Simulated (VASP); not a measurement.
Crystal: Mg2ZnO3.

```xyz
6
Lattice="2.9588 0.0000 0.0000 -1.4794 2.5624 0.0000 0.0000 0.0000 7.2124" Properties=species:S:1:pos:R:3 pbc="T T T"
Mg    0.0000    1.7083    4.8054
Mg    1.4794    0.8541    2.4070
Zn    0.0000    0.0000    0.0000
O     0.0000    1.7083    1.2345
O     1.4794    0.8541    5.9780
O     0.0000    0.0000    3.6062
```

Base run:

```yaml
Program: VASP 6.6.1
Functional: LDA
Potentials_or_basis: VASP PAW LDA potentials, release 64 (Mg, Zn, O)
Cutoff: 520 eV
k_mesh: 12 × 12 × 4
Occupations: gaussian, width 0.05 eV
Spin: no spin polarisation
```

Its results: band gap on the k mesh 3.37 eV, indirect (least direct gap 3.46 eV); pressure -0.9 GPa; largest force 0.092 eV/Å.

Task: The run is repeated on the same cell with these changes: potentials or basis from VASP PAW LDA potentials, release 64 (Mg, Zn, O) to VASP PAW LDA potentials, release 64 (Mg_sv, Zn, O); cutoff from 520 eV to 600 eV; further incar settings from ALGO = Normal; EDIFF = 1e-06; NBANDS = 26 to ALGO = Normal; EDIFF = 1e-06; NBANDS = 34; valence electrons from 34 to 50. What comes out?

Result: Band gap on the k mesh 3.38 eV, indirect (least direct gap 3.47 eV); pressure 0.7 GPa; largest force 0.017 eV/Å.

Caveats: the cutoff is under 1.25 times the usual one of these potentials, so pressure, stress and relaxed cells hold a basis-set (Pulay) error (some runs).

A k mesh can miss the band edges.

Refining the calculation:

A setting needs another look in one of the VASP runs behind these results (Mg2ZnO3, LDA, 12×12×4 mesh, Mg_sv). ENCUT = 600 eV leaves little margin over the default cutoff (ENMAX) of the Mg_sv potential. An incomplete basis shows most in the stress, where it acts as a false pressure (Pulay stress), and so also in a relaxed cell. The usual choice for stresses is about 1.3 times the largest ENMAX.

The run was repeated with this line in the INCAR, all else as before:

```
ENCUT = 650
```

|  | first run | second run |
| --- | --- | --- |
| pressure (GPa) | 0.73 | 0.45 |
| gap on the k mesh (eV) | 3.38 | 3.38 |
| largest force on an atom (eV/Å) | 0.017 | 0.020 |

With the change the pressure falls by 0.28 GPa. As far as this setting goes, the second run's values are the better ones. The other settings and the input cell are as before, and weren't tested.

Both runs used VASP 6.6.1, the later one in a build with local bug fixes that don't change this comparison. The second took 75 s on one core of an Intel Xeon 6975P-C, on a shared host.

The runs were started with:

```sh
mpirun -np 1 vasp_std > vasp.out
```
